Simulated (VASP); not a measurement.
Runs of VASP 6.6.1 on Mg2Re. The structure is that of space group I4/mmm (No. 139), or close to it. The cells are those of the table. 

```tsv
task	potentials or basis	cell	cutoff (eV)	second run	gap on the mesh (eV)	pressure (GPa)	largest force (eV/Å)
single point	VASP PAW PBE potentials, release 64 (Mg_sv, Re_sv_GW)	a = 4.384 Å, angles 125.0, 125.0, 81.5°, 3 atoms	600	valence_matched	none	(b)	59.39
single point	VASP PAW PBE potentials, release 64 (Mg, Re)	a = 7.207 Å, angles 157.8, 157.8, 31.6°, 3 atoms	520	-	none	-0.3	-
single point	VASP PAW PBE potentials, release 64 (Mg, Re)	a = 4.384 Å, angles 125.0, 125.0, 81.5°, 3 atoms	520	-	none	(a)	24.42
relaxation of cell and atoms	VASP PAW PBE potentials, release 64 (Mg, Re)	relaxed from a = 4.384 Å, angles 125.0, 125.0, 81.5°, 3 atoms	600	-	none	0.1	0.03
```

Alike in all rows: level PBE; no spin polarisation; k mesh 6 × 6 × 6; smearing gaussian 0.1 eV.

Task: Estimate the missing entries.

Result: (a) 15.5; (b) 57.9.

Caveats: all runs use coarse meshes; spin-orbit coupling is left out, which moves the levels of the heavy elements; forces of over 1 eV/Å act on the atoms, so gaps and moduli don't describe the material at rest (some runs); the cutoff is under 1.25 times the usual one of these potentials, so pressure, stress and relaxed cells hold a basis-set (Pulay) error (some runs).

A k mesh can miss the band edges, and the runs leave out spin-orbit coupling on Re.

A gap of «none» marks levels without a gap at the run's occupations.

The runs don't all hold the same shells in valence.

A closer look at the VASP input:

There is a fault in the input of one of the VASP runs behind these results (Mg2Re, PBE, 6×6×6 mesh, Mg_sv Re_sv_GW). ENCUT = 600 eV leaves little margin over the default cutoff (ENMAX) of the Mg_sv potential. An incomplete basis shows most in the stress, where it acts as a false pressure (Pulay stress), and so also in a relaxed cell. The usual choice for stresses is about 1.3 times the largest ENMAX.

So the calculation was run again with this line in the INCAR, and nothing else changed:

```
ENCUT = 650
```

|  | first run | second run |
| --- | --- | --- |
| pressure (GPa) | 57.93 | 57.72 |
| largest force on an atom (eV/Å) | 59.390 | 59.376 |

With the change the pressure falls by 0.21 GPa. As far as this setting goes, the second run's values are the better ones. The other settings and the input cell are as before, and weren't tested.

Both runs used VASP 6.6.1, the later one in a build with local bug fixes that don't change this comparison. The second took 66 s on one core of an Intel Xeon Platinum 8375C, on a shared host.

The runs were started with `mpirun -np 1 vasp_std > vasp.out`.
